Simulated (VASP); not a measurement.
# CdTe: GW quasiparticle gap

Wanted: how far GW moves the Kohn-Sham levels of CdTe. The cell is of the zinc-blende type, one of the forms listed for this formula. The start is a cell from a database of measured crystal structures.

Method: LDA; plane waves and PAW (Te_GW, Cd_sv_GW), in the first sound run; inputs show where later runs differ, in VASP 6.6.1.

The database entry behind the starting cell differs from later determinations by our own check (an axis about 1.1 % short against later determinations), so it need not match the best structure at ambient conditions.

**1. Starting point**

It takes space group F-43m (No. 216, cubic). The conventional cell has a = 6.410 Å, b = 6.410 Å, c = 6.410 Å, α = 90.00°, β = 90.00°, γ = 90.00°. Nearest to Te lie 4 Cd at 2.78 Å. Nearest to Cd lie 4 Te at 2.78 Å. Farther neighbours and most contacts between anions are not listed.

Coordinates:

```cif
data_structure
_symmetry_space_group_name_H-M 'F-43m'
_symmetry_Int_Tables_number 216
_cell_length_a 6.4100
_cell_length_b 6.4100
_cell_length_c 6.4100
_cell_angle_alpha 90.000
_cell_angle_beta 90.000
_cell_angle_gamma 90.000
_cell_volume 263.37
loop_
_atom_site_label
_atom_site_type_symbol
_atom_site_symmetry_multiplicity
_atom_site_Wyckoff_symbol
_atom_site_fract_x
_atom_site_fract_y
_atom_site_fract_z
_atom_site_occupancy
Te1 Te 4 c 0.25000 0.25000 0.25000 1
Cd1 Cd 4 a 0.00000 0.00000 0.00000 1
```

**2. Empty bands**

ALGO = Exact makes the empty bands from the converged ground state in one step. LOPTICS writes the k-derivatives of the orbitals (WAVEDER), which give the long-wavelength limit of the screening.

Input file INCAR:

```
SYSTEM = CdTe
PREC = Accurate
ENCUT = 380
ISMEAR = 0
SIGMA = 0.01
LREAL = .FALSE.
GGA = CA
NBANDS = 56
ALGO = Exact
NELM = 1
LWAVE = .TRUE.
LCHARG = .FALSE.
LOPTICS = .TRUE.
NEDOS = 1000
CSHIFT = 0.1
```

Input file POSCAR:

```
CdTe
1.0
    0.0000000000      3.2050000000      3.2050000000
    3.2050000000      0.0000000000      3.2050000000
    3.2050000000      3.2050000000      0.0000000000
Te Cd
1 1
Direct
    0.7500000000      0.7500000000      0.7500000000
    0.0000000000      0.0000000000      0.0000000000
```

Input file KPOINTS:

```
Automatic mesh
0
Gamma
6 6 6
0 0 0
```

PAW data sets: Te_GW and Cd_sv_GW (LDA family, release 64).

Started as:

```bash
$ mpirun -np 4 vasp_std
```

Log:

```text
[banner, memory and clock lines left out]
running    4 mpi-ranks, on    1 nodes
 distrk:  each k-point on    4 cores,    1 groups
 distr:  one band on    1 cores,    4 groups

 POSCAR found type information on POSCAR TeCd
 POSCAR found :  2 types and       2 ions
 LDA part: xc-table for (Slater(with rela. corr.)+CA(PZ))
 , standard interpolation
 found WAVECAR, reading the header
  number of bands has changed, file:    19 present:    56
  trying to continue reading WAVECAR, but it might fail
 POSCAR, INCAR and KPOINTS ok, starting setup
 FFT: planning ... GRIDC
 FFT: planning ... GRID_SOFT
 FFT: planning ... GRID
 reading WAVECAR
 random initialization beyond band           19
 the WAVECAR file was read successfully
 initial charge from wavefunction
 entering main loop
       N       E                     dE             d eps       ncg     rms          rms(c)
DIA:   1    -0.604594622985E+01   -0.60459E+01    0.00000E+00     0   0.000E+00
   1 F= -.60459462E+01 E0= -.60459462E+01  d E =-.216453E-11
 writing wavefunctions
 optical routines
 imaginary and real dielectric function
 recalculating local potential from charge density
 direction            1
 direction            2
 direction            3
```

Run time: 19 s. Hardware: 4 MPI ranks of Intel Xeon 6975P-C (Granite Rapids), shared host; peak memory 1 GiB.

Lines that name or quote the potential files are left out of all logs, and their timing lines are given in words.

Parts of OUTCAR (step 2):

```text
ion  position               nearest neighbor table
   1  0.750  0.750  0.750-   2 2.78   2 2.78   2 2.78   2 2.78
   2  0.000  0.000  0.000-   1 2.78   1 2.78   1 2.78   1 2.78

  LATTYP: Found a face centered cubic cell.
 ALAT       =     6.4100000000

 Subroutine GETGRP returns: Found 24 space group operations
 (whereof 24 operations were pure point group operations)

The static configuration has the point symmetry T_d .

 Found     16 irreducible k-points:

   k-points           NKPTS =     16   k-points in BZ     NKDIM =     16   number of bands    NBANDS=     56

   dimension x,y,z NGX =    30 NGY =   30 NGZ =   30
   dimension x,y,z NGXF=    60 NGYF=   60 NGZF=   60

   ENCUT  =  380.0 eV  27.93 Ry    5.28 a.u.   7.20  7.20  7.20*2*pi/ulx,y,z

   NELECT =      26.0000    total number of electrons

 k-points in reciprocal lattice and weights: Automatic mesh
   0.00000000  0.00000000  0.00000000       0.005
   0.16666667  0.00000000  0.00000000       0.037
   0.33333333  0.00000000  0.00000000       0.037
   0.50000000  0.00000000  0.00000000       0.019
   0.16666667  0.16666667  0.00000000       0.028
   0.33333333  0.16666667  0.00000000       0.111
   0.50000000  0.16666667  0.00000000       0.111
  -0.33333333  0.16666667  0.00000000       0.111
  -0.16666667  0.16666667  0.00000000       0.056
[...]
-0.33333333  0.33333333  0.16666667       0.111
  -0.33333333  0.50000000  0.16666667       0.056

 average (electrostatic) potential at core
       1 -90.9436       2 -90.6228

 E-fermi :   3.6400

 k-point     1 :       0.0000    0.0000    0.0000
  band No.  band energies     occupation
    ...
      9      -4.5259      2.00000
     10      -4.5259      2.00000
     11       3.5983      2.00000
     12       3.5983      2.00000
     13       3.5983      2.00000
     14       4.2397      0.00000
     15       8.1058      0.00000
     16       8.1058      0.00000
     17       8.1058      0.00000
     18      10.8478      0.00000
    ...

 k-point     2 :       0.1667    0.0000    0.0000
  band No.  band energies     occupation
    ...
      9      -4.5280      2.00000
     10      -4.5280      2.00000
     11       1.7504      2.00000
     12       3.3499      2.00000
     13       3.3499      2.00000
     14       5.3685      0.00000
     15       8.2124      0.00000
     16       8.4592      0.00000
     17       8.4592      0.00000
     18      11.8512      0.00000
    ...

 k-point     3 :       0.3333    0.0000    0.0000
  band No.  band energies     occupation
    ...
      9      -4.5238      2.00000
     10      -4.4343      2.00000
     11      -0.1876      2.00000
     12       2.9399      2.00000
     13       2.9399      2.00000
     14       5.3999      0.00000
     15       8.7504      0.00000
     16       8.7504      0.00000
     17       9.7620      0.00000
     18      11.4511      0.00000
    ...

  Total       -0.1869651     -0.1869651     -0.1869651      0.0000000      0.0000000     -0.0000000
  in kB       -4.5494298     -4.5494298     -4.5494298      0.0000000      0.0000000     -0.0000000
  external PRESSURE =      -4.5494298 kB  Pullay stress =       0.0000000 kB

  energy-cutoff  :      380.00
  volume of cell :       65.84
      direct lattice vectors                 reciprocal lattice vectors
     0.000000000  3.205000000  3.205000000    -0.156006240  0.156006240  0.156006240
     3.205000000  0.000000000  3.205000000     0.156006240 -0.156006240  0.156006240
     3.205000000  3.205000000  0.000000000     0.156006240  0.156006240 -0.156006240

 POSITION                                       TOTAL-FORCE (eV/Angst)
 -----------------------------------------------------------------------------------
      4.80750      4.80750      4.80750         0.000000      0.000000      0.000000
      0.00000      0.00000      0.00000        -0.000000     -0.000000     -0.000000
 -----------------------------------------------------------------------------------
    total drift:                               -0.000001     -0.000001     -0.000001

  FREE ENERGIE OF THE ION-ELECTRON SYSTEM (eV)
  ---------------------------------------------------
  free  energy   TOTEN  =        -6.0459462298 eV

  energy  without entropy=       -6.0459462298  energy(sigma->0) =       -6.04594623

 plasma frequency squared (from intraband transitions) (eV^2)
  --------------------------------------------------------------------------------------
       0.000      -0.000      -0.000
      -0.000       0.000      -0.000
      -0.000      -0.000       0.000

[... 3 further parts left out ...]
```

The gap is read on the k-mesh alone, so it is an upper bound where the band edges lie off the mesh.

This step gave:

```
gap on the k-mesh              : 0.6414 eV
least direct gap on the k-mesh : 0.6414 eV
```

WAVECAR now holds 56 bands for 26 electrons. Its independent-particle dielectric tensor has xx, yy, zz = 17.9, 17.9, 17.9 on this mesh, which isn't tested for convergence in mesh or bands and lacks local fields.

**3. G0W0, bands in the sums 56**

This step: G0W0 on LDA; plane waves and PAW (Te_GW, Cd_sv_GW) (VASP 6.6.1).

One pass of GW corrects the levels to first order, with G and W from the starting orbitals.

Input file INCAR:

```
SYSTEM = CdTe
PREC = Accurate
ENCUT = 380
ISMEAR = 0
SIGMA = 0.01
LREAL = .FALSE.
GGA = CA
NBANDS = 56
ALGO = EVGW0
NELMGW = 1
ENCUTGW = 180
NOMEGA = 48
PRECFOCK = Fast
NBANDSGW = 24
LWAVE = .FALSE.
LCHARG = .FALSE.
```

POSCAR is that of step 2.

KPOINTS is that of step 2.

Started as:

```bash
$ mpirun -np 4 vasp_std
```

Log:

```text
[banner, memory and clock lines left out]
running    4 mpi-ranks, on    1 nodes
 distrk:  each k-point on    4 cores,    1 groups
 distr:  one band on    1 cores,    4 groups

 POSCAR found type information on POSCAR TeCd
 POSCAR found :  2 types and       2 ions
|                                                                             |
|           W    W    AA    RRRRR   N    N  II  N    N   GGGG   !!!           |
|           W    W   A  A   R    R  NN   N  II  NN   N  G    G  !!!           |
|           W    W  A    A  R    R  N N  N  II  N N  N  G       !!!           |
|           W WW W  AAAAAA  RRRRR   N  N N  II  N  N N  G  GGG   !            |
|           WW  WW  A    A  R   R   N   NN  II  N   NN  G    G                |
|           W    W  A    A  R    R  N    N  II  N    N   GGGG   !!!           |
|                                                                             |
|     The default for ENCUTGWSOFT is different in this version of VASP.       |
|     please manually set ENCUTGWSOFT =180 in the INCAR file.                 |
|                                                                             |

 LDA part: xc-table for (Slater(with rela. corr.)+CA(PZ))
 , standard interpolation
 found WAVECAR, reading the header
 POSCAR, INCAR and KPOINTS ok, starting setup
 FFT: planning ... GRIDC
 FFT: planning ... GRID_SOFT
 FFT: planning ... GRID
 reading WAVECAR
 the WAVECAR file was read successfully
 initial charge from wavefunction
 available memory per node:     89.68 GB, setting MAXMEM to     91833

 The Fermi energy was updated, please check that it is located mid-gap
 values below the HOMO (VB) or above the LUMO (CB) will cause erroneous energies
 E-fermi :   3.9190

 calculate exact exchange contribution
 the WAVEDER file was read successfully
|                                                                             |
|           W    W    AA    RRRRR   N    N  II  N    N   GGGG   !!!           |
|           W    W   A  A   R    R  NN   N  II  NN   N  G    G  !!!           |
|           W    W  A    A  R    R  N N  N  II  N N  N  G       !!!           |
|           W WW W  AAAAAA  RRRRR   N  N N  II  N  N N  G  GGG   !            |
|           WW  WW  A    A  R   R   N   NN  II  N   NN  G    G                |
|           W    W  A    A  R    R  N    N  II  N    N   GGGG   !!!           |
|                                                                             |
|     Automatic setting of frequency mesh for GW failed. Frequency mesh       |
|     properly not suitable for determining QP energies. Consider             |
|     increasing number of kpoints.                                           |
|                                                                             |

energies w=
    0.000    0.000    1.412    0.000    2.818    0.000    4.215    0.000
    5.598    0.000    6.963    0.000    8.308    0.000    9.631    0.000
   10.932    0.000   12.209    0.000   13.465    0.000   14.701    0.000
   15.918    0.000   17.119    0.000   18.308    0.000   19.487    0.000
   20.659    0.000   21.830    0.000   23.002    0.000   24.180    0.000
   25.370    0.000   26.575    0.000   27.802    0.000   29.057    0.000
   30.346    0.000   31.677    0.000   33.058    0.000   34.499    0.000
   36.010    0.000   37.605    0.000   39.298    0.000   41.108    0.000
   43.054    0.000   45.163    0.000   47.465    0.000   50.000    0.000
   52.814    0.000   55.970    0.000   59.545    0.000   63.642    0.000
   68.398    0.000   74.000    0.000   80.708    0.000   88.899    0.000
   99.134    0.000  112.291    0.000  129.823    0.000  154.318    0.000
 responsefunction array rank=     372
 LDA part: xc-table for (Slater(with rela. corr.)+CA(PZ))
 , standard interpolation

 min. memory requirement per mpi rank    426.5 MB, per node   1706.1 MB

 allocating  12 responsefunctions rank=   372
 shmem allocating  48 responsefunctions rank=   372
 response function shared by NCSHMEM nodes    1
 Doing           12  frequencies on each core in blocks of           48
NQ=   1    0.0000    0.0000    0.0000,
|.........|.........|.........|.........|.........|.........|.........|.........
 performed        284000 updates of chi_q(r,r)
[... 24 lines left out ...]
 total number of BLAS operations       3590.85 Gflops
NQ=   8   -0.3333    0.1667    0.0000,
|.........|.........|.........|.........|.........|.........|.........|.........
 performed       4181000 updates of chi_q(r,r)
 total number of BLAS operations       4302.98 Gflops
NQ=   9   -0.1667    0.1667    0.0000,
|.........|.........|.........|.........|.........|.........|.........|.........
 performed       4793000 updates of chi_q(r,r)
 total number of BLAS operations       4927.41 Gflops
NQ=  10    0.3333    0.3333    0.0000,
|.........|.........|.........|.........|.........|.........|.........|.........
 performed       5260000 updates of chi_q(r,r)
 total number of BLAS operations       5398.53 Gflops
NQ=  11    0.5000    0.3333    0.0000,
|.........|.........|.........|.........|.........|.........|.........|.........
 performed       5958000 updates of chi_q(r,r)
 total number of BLAS operations       6122.68 Gflops
NQ=  12   -0.3333    0.3333    0.0000,
|.........|.........|.........|.........|.........|.........|.........|.........
 performed       6570000 updates of chi_q(r,r)
 total number of BLAS operations       6775.41 Gflops
NQ=  13    0.5000    0.5000    0.0000,
|.........|.........|.........|.........|.........|.........|.........|.........
 performed       6935000 updates of chi_q(r,r)
 total number of BLAS operations       7153.98 Gflops
NQ=  14    0.5000    0.3333    0.1667,
|.........|.........|.........|.........|.........|.........|.........|.........
 performed       7714000 updates of chi_q(r,r)
 total number of BLAS operations       7948.33 Gflops
NQ=  15   -0.3333    0.3333    0.1667,
|.........|.........|.........|.........|.........|.........|.........|.........
 performed       8450000 updates of chi_q(r,r)
 total number of BLAS operations       8754.49 Gflops
NQ=  16   -0.3333    0.5000    0.1667,
|.........|.........|.........|.........|.........|.........|.........|.........
 performed       9065000 updates of chi_q(r,r)
 total number of BLAS operations       9420.90 Gflops
 resolving degeneracies of screened two electron integrals

 calculate QP shifts <psi_nk| G(iteration)W_0 |psi_nk>: iteration 1
 entering main loop
```

The job ended after 9.2 min (4 MPI ranks; peak memory 1.9 GiB).

From OUTCAR (step 3):

```text
The static configuration has the point symmetry T_d .

 Found     16 irreducible k-points:

   k-points           NKPTS =     16   k-points in BZ     NKDIM =    216   number of bands    NBANDS=     56

   NELECT =      26.0000    total number of electrons

 E-fermi :   3.9190

 QP shifts <psi_nk| G(iteration)W_0 |psi_nk>: iteration 1
 for sc-GW calculations column KS-energies equals QP-energies in previous step
 and V_xc(KS)=  KS-energies - (<T + V_ion + V_H > + <T+V_H+V_ion>^1  + <V_x>^1)
 k-point   1 :       0.0000    0.0000    0.0000
  band No.  KS-energies  QP-energies   sigma(KS)   V_xc(KS)     V^pw_x(r,r')   Z            occupation Imag(sigma)
    ...
     10      -4.5259      -5.6360     -26.7247     -25.2452     -32.8209       0.7503       2.0000       0.9318
     11       3.5983       3.4979     -12.8123     -12.6868     -14.2517       0.8002       2.0000       0.3424
     12       3.5983       3.4979     -12.8123     -12.6868     -14.2517       0.8002       2.0000       0.3424
     13       3.5983       3.4979     -12.8123     -12.6868     -14.2517       0.8002       2.0000       0.3424
     14       4.2397       5.4825      -9.5074     -11.0284      -6.9633       0.8171       0.0000      -0.3079
     15       8.1058       9.2501      -8.6710     -10.0749      -5.5175       0.8150       0.0000      -0.5003
     16       8.1058       9.2501      -8.6710     -10.0749      -5.5175       0.8150       0.0000      -0.5003
     17       8.1058       9.2501      -8.6710     -10.0749      -5.5175       0.8150       0.0000      -0.5003
    ...

 k-point   2 :       0.1667    0.0000    0.0000
  band No.  KS-energies  QP-energies   sigma(KS)   V_xc(KS)     V^pw_x(r,r')   Z            occupation Imag(sigma)
    ...
     10      -4.5280      -5.6372     -26.7175     -25.2386     -32.8150       0.7501       2.0000       0.9330
     11       1.7504       1.6211     -12.2793     -12.1176     -13.8783       0.7994       2.0000       0.4418
     12       3.3499       3.2182     -12.6113     -12.4466     -14.0895       0.7995       2.0000       0.3584
     13       3.3499       3.2182     -12.6113     -12.4466     -14.0895       0.7995       2.0000       0.3584
     14       5.3685       6.5431      -9.6034     -11.0474      -7.0155       0.8134       0.0000      -0.3446
     15       8.2124       9.3303      -8.5670      -9.9361      -5.3876       0.8165       0.0000      -0.5170
     16       8.4592       9.6355      -8.7490     -10.1952      -5.5197       0.8133       0.0000      -0.5268
     17       8.4592       9.6355      -8.7490     -10.1952      -5.5197       0.8133       0.0000      -0.5268
    ...

 k-point   3 :       0.3333    0.0000    0.0000
  band No.  KS-energies  QP-energies   sigma(KS)   V_xc(KS)     V^pw_x(r,r')   Z            occupation Imag(sigma)
    ...
     10      -4.4343      -5.4893     -25.1487     -23.7553     -31.0455       0.7571       2.0000       1.0036
     11      -0.1876      -0.6213     -12.0055     -11.4601     -14.3669       0.7953       2.0000       0.6876
     12       2.9399       2.7532     -12.3251     -12.0911     -13.8950       0.7981       2.0000       0.3909
     13       2.9399       2.7532     -12.3251     -12.0911     -13.8950       0.7981       2.0000       0.3909
     14       5.3999       6.5775      -9.2648     -10.7099      -6.4966       0.8149       0.0000      -0.3714
     15       8.7504       9.8943      -8.6010     -10.0061      -5.3135       0.8141       0.0000      -0.5484
     16       8.7504       9.8943      -8.6010     -10.0061      -5.3135       0.8141       0.0000      -0.5484
     17       9.7620      10.9514      -8.0843      -9.5403      -4.4997       0.8169       0.0000      -0.6686
    ...

[... 7 parts as in an earlier step ...]

[... 5 further parts left out ...]
```

Numbers from this step:

- quasiparticle gap on the mesh: 1.985 eV
- smallest direct quasiparticle gap on the mesh: 1.985 eV
- gap of the starting orbitals on the mesh: 0.6414 eV

GW takes the gap from 0.641 to 1.985 eV. Spin-orbit coupling is left out. The value holds for 56 bands, ENCUTGW = 180 eV and this mesh, and isn't shown to be converged in them. VASP warns that the automatic setting of its frequency mesh failed and advises more k points, so the value is in doubt.

**Rerun on a finer frequency grid**

Before these numbers are used, one warning in the log of the run of step 3 needs an answer:

```text
|     Automatic setting of frequency mesh for GW failed. Frequency mesh       |
|     properly not suitable for determining QP energies. Consider             |
|     increasing number of kpoints.                                           |
```

The input set NOMEGA = 48 and nothing else about the grid, which reaches 154 eV with a spacing of 1.30 eV near 10 eV. Its first step, 1.41 eV, is too large beside a starting gap of 0.64 eV. The warning suggests more k points, but the grid itself can be refined on the same mesh. A coarse grid also brings a wide broadening, because the default CSHIFT goes as OMEGAMAX/NOMEGA, and that shifts the quasiparticle levels.

The rerun takes more frequencies, sets the end of the grid's dense part (OMEGAMAX), and fixes CSHIFT so that grid and broadening can be tested one at a time. After a fresh ground state and empty bands, the GW step runs with these changes:

```diff
-NOMEGA = 48
+NOMEGA = 384
+MAXMEM = 1400
+OMEGAMAX = 30
+CSHIFT = 0.2
```

MAXMEM only caps each rank's memory. Started by `mpirun -np 8 vasp_std`, it gives these band edges in OUTCAR:

```text
 k-point   1 :       0.0000    0.0000    0.0000
  band No.  KS-energies  QP-energies   sigma(KS)   V_xc(KS)     V^pw_x(r,r')   Z            occupation Imag(sigma)
    ...
     13       3.5983       3.6702     -12.5905     -12.6868     -14.2517       0.7465       2.0000       0.0424
     14       4.2397       5.2125      -9.7627     -11.0284      -6.9633       0.7686       0.0000      -0.0453
```

One finer run alone wouldn't show convergence, so it is part of a series:

| run | NOMEGA | OMEGAMAX (eV) | CSHIFT (eV) | spacing near 10 eV (eV) | grid warning | gap (eV) | wall time |
| --- | --- | --- | --- | --- | --- | --- | --- |
| first run | 48 | default | default | 1.30 | yes | 1.985 | 9.2 min |
| the same again | 48 | default | default | 1.30 | yes | 1.985 | 3.5 min |
| test | 192 | 30 | 0.4 | 0.23 | no | 1.598 | 4.8 min |
| test | 192 | 30 | 0.2 | 0.23 | no | 1.547 | 5.4 min |
| rerun | 384 | 30 | 0.2 | 0.14 | no | 1.542 | 6.6 min |
| test | 384 | 30 | 0.1 | 0.14 | no | 1.518 | 7.2 min |

Doubling the grid from 192 to 384 points moves the gap by 5 meV, and the warning is gone. Halving the broadening from 0.4 to 0.2 eV moves it by 51 meV, and halving it again by 25 meV. The rerun is thus converged in the frequency integration to about 0.06 eV. Differences are taken before rounding. The first run was on 4 MPI ranks of Intel Xeon 6975P-C (Granite Rapids), shared host. The new runs used another build of VASP 6.6.1, on 8 MPI ranks of AMD EPYC (Zen 4) in a virtual machine, shared host.

The quasiparticle gap on this mesh is 1.54 eV, not 1.98 eV: the first grid put it 0.44 eV (29 %) too high. The GW correction to the starting gap is +0.90 eV in place of +1.34 eV. Any other number above that rests on the quasiparticle levels is still that of the coarse grid. Convergence in the bands, the response cutoff and the k mesh is a separate matter, which this test doesn't settle.

(Part 1 of 3 ends here.)

[Lines on the potential files, build, host, timing and source positions are cut from VASP's logs without a mark.]

[Logs are printed without paths, hosts, clocks, repeated set-up lines and the standing remarks that a program may print on its own settings, such as how far it seeks lower states.]

[Hosts, paths, dates, database ids (printed as entryN), source tags and the programs' standing remarks are cut or masked in the printed files.]

[Pressures printed for these runs are not shown converged in the cutoff: they can be off by several GPa and have the wrong sign.]
